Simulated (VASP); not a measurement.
Write the native input for VASP 6.6.1 that does the following.

```yaml
Task: QSGW quasiparticle levels
Functional: PBE
Potentials_or_basis: VASP PAW PBE potentials, release 64 (W_sv_GW, O_GW)
Cutoff: 500 eV
k_mesh: 4 × 4 × 4
Occupations: gaussian, width 0.01 eV
Spin: no spin polarisation
Cutoff_of_the_response_function: 150
Frequency_points: 48
Empty_bands: 134
GW_scheme: QSGW
GW_iterations: 4
Further_INCAR_settings: ALGO = QPGW; EDIFF = 1e-08; NBANDS = 150
```

The system is WO3.

```
W O
1.0
     3.80620    0.00000    0.00000
     0.00000    3.80620    0.00000
     0.00000    0.00000    3.80620
W O
1 3
Direct
  0.00000 0.00000 0.00000
  0.50000 0.00000 0.00000
  0.00000 0.50000 0.00000
  0.00000 0.00000 0.50000
```

The cell comes from a database or a generator and needn't be the stable form of this composition.

These files were run (other wordings do the same):

POSCAR

```
WO3
1.0
    3.8062047500      0.0000000000      0.0000000000
    0.0000000000      3.8062047500      0.0000000000
    0.0000000000      0.0000000000      3.8062047500
W O
1 3
Direct
    0.0000000000      0.0000000000      0.0000000000
    0.5000000000      0.0000000000      0.0000000000
    0.0000000000      0.5000000000      0.0000000000
    0.0000000000      0.0000000000      0.5000000000
```

INCAR.step1

```
PREC     = Accurate       # precision mode
ENCUT    = 500            # plane-wave cutoff, eV
EDIFF    = 1E-8           # SCF threshold, eV
ISMEAR   = 0              # smearing method
SIGMA    = 0.01           # smearing width, eV
LREAL    = F              # projectors in reciprocal space
LASPH    = T              # aspherical terms in the spheres
NELM     = 60             # most SCF steps
ALGO     = Normal         # electronic algorithm
LWAVE    = T              # write WAVECAR
LCHARG   = F              # write CHGCAR
GGA      = PE             # functional
```

INCAR.step2

```
PREC     = Accurate       # precision mode
ENCUT    = 500            # plane-wave cutoff, eV
EDIFF    = 1E-8           # SCF threshold, eV
ISMEAR   = 0              # smearing method
SIGMA    = 0.01           # smearing width, eV
LREAL    = F              # projectors in reciprocal space
LASPH    = T              # aspherical terms in the spheres
NELM     = 1              # most SCF steps
ALGO     = Exact          # electronic algorithm
LWAVE    = T              # write WAVECAR
LCHARG   = F              # write CHGCAR
GGA      = PE             # functional
NBANDS   = 150            # bands
LOPTICS  = T              # frequency-dependent dielectric function
ISTART   = 1
```

INCAR.step3

```
PREC     = Accurate       # precision mode
ENCUT    = 500            # plane-wave cutoff, eV
EDIFF    = 1E-8           # SCF threshold, eV
ISMEAR   = 0              # smearing method
SIGMA    = 0.01           # smearing width, eV
LREAL    = F              # projectors in reciprocal space
LASPH    = T              # aspherical terms in the spheres
ALGO     = QPGW           # electronic algorithm
LWAVE    = F              # write WAVECAR
LCHARG   = F              # write CHGCAR
GGA      = PE             # functional
NELMGW   = 4            
NBANDS   = 150            # bands
ENCUTGW  = 150            # cutoff of the response function
NOMEGA   = 48             # frequency points
PRECFOCK = Fast         
ISTART   = 1            
NBANDSGW = 28
```

KPOINTS

```
regular mesh
0
Gamma
  4 4 4
```

Potentials or basis: VASP PAW PBE potentials, release 64 (W_sv_GW, O_GW).

The run is started by

```bash
$ cat potpaw_PBE.64/W_sv_GW/POTCAR potpaw_PBE.64/O_GW/POTCAR > POTCAR
$ cp INCAR.step1 INCAR
$ mpirun -np 1 vasp_std > vasp.out
$ cp INCAR.step2 INCAR
$ mpirun -np 1 vasp_std > vasp.out
$ cp INCAR.step3 INCAR
$ mpirun -np 1 vasp_std > vasp.out
```

It gave:

```
Band gap on the k mesh, mean-field level : 0.59 eV, indirect (least direct gap 1.64 eV)
Quasiparticle gap                        : 1.89 eV
Least direct quasiparticle gap           : 3.11 eV
```

Caveat: screening cutoff and mesh are small and nothing is extrapolated, so the quasiparticle values aren't converged; spin-orbit coupling is left out, which moves the levels of the heavy elements.

Run time: 44 min on 1 thread of Intel(R) Xeon(R) Platinum 8488C (Sapphire Rapids) (shared host), peak memory 0.97 GiB.

Refining the calculation:

The output of the VASP run above holds a warning:

```
Automatic setting of frequency mesh for GW failed. Frequency mesh
properly not suitable for determining QP energies. Consider
increasing number of kpoints.
```

The frequency grid, with NOMEGA = 48 and OMEGAMAX left to VASP, is too coarse for a Kohn–Sham gap of 0.59 eV. By default VASP stretches the grid to reach the deepest valence level, and W_sv_GW holds deep semicore states, so few points are left for the transitions near the gap. The warning speaks of k-points, but it appears when OMEGAMAX/NOMEGA is more than about half the Kohn–Sham gap, and a denser frequency grid ends it on the same k mesh.

So the calculation was run again with these lines in the INCAR, all else as before:

```
NOMEGA = 112
OMEGAMAX = 30
```

The warning no longer appears. A third run, with NOMEGA = 208, tests whether that is enough.

|  | first run | second run | third run |
| --- | --- | --- | --- |
| quasiparticle gap (eV) | 1.89 | 1.72 | 1.71 |
| least direct quasiparticle gap (eV) | 3.11 | 2.90 | 2.86 |

The coarse grid made the gap 0.17 eV wider than the second run's. Refining further moves it by only 0.01 eV, so about 1.71 eV is the value to keep from these settings. The k mesh, the bands and the response cutoff are unchanged, so this says nothing about their convergence.

All runs used VASP 6.6.1, the later ones in a build with local bug fixes that don't change this comparison. The second took 34 min on one core of an Intel Xeon 6975P-C, on a shared host.
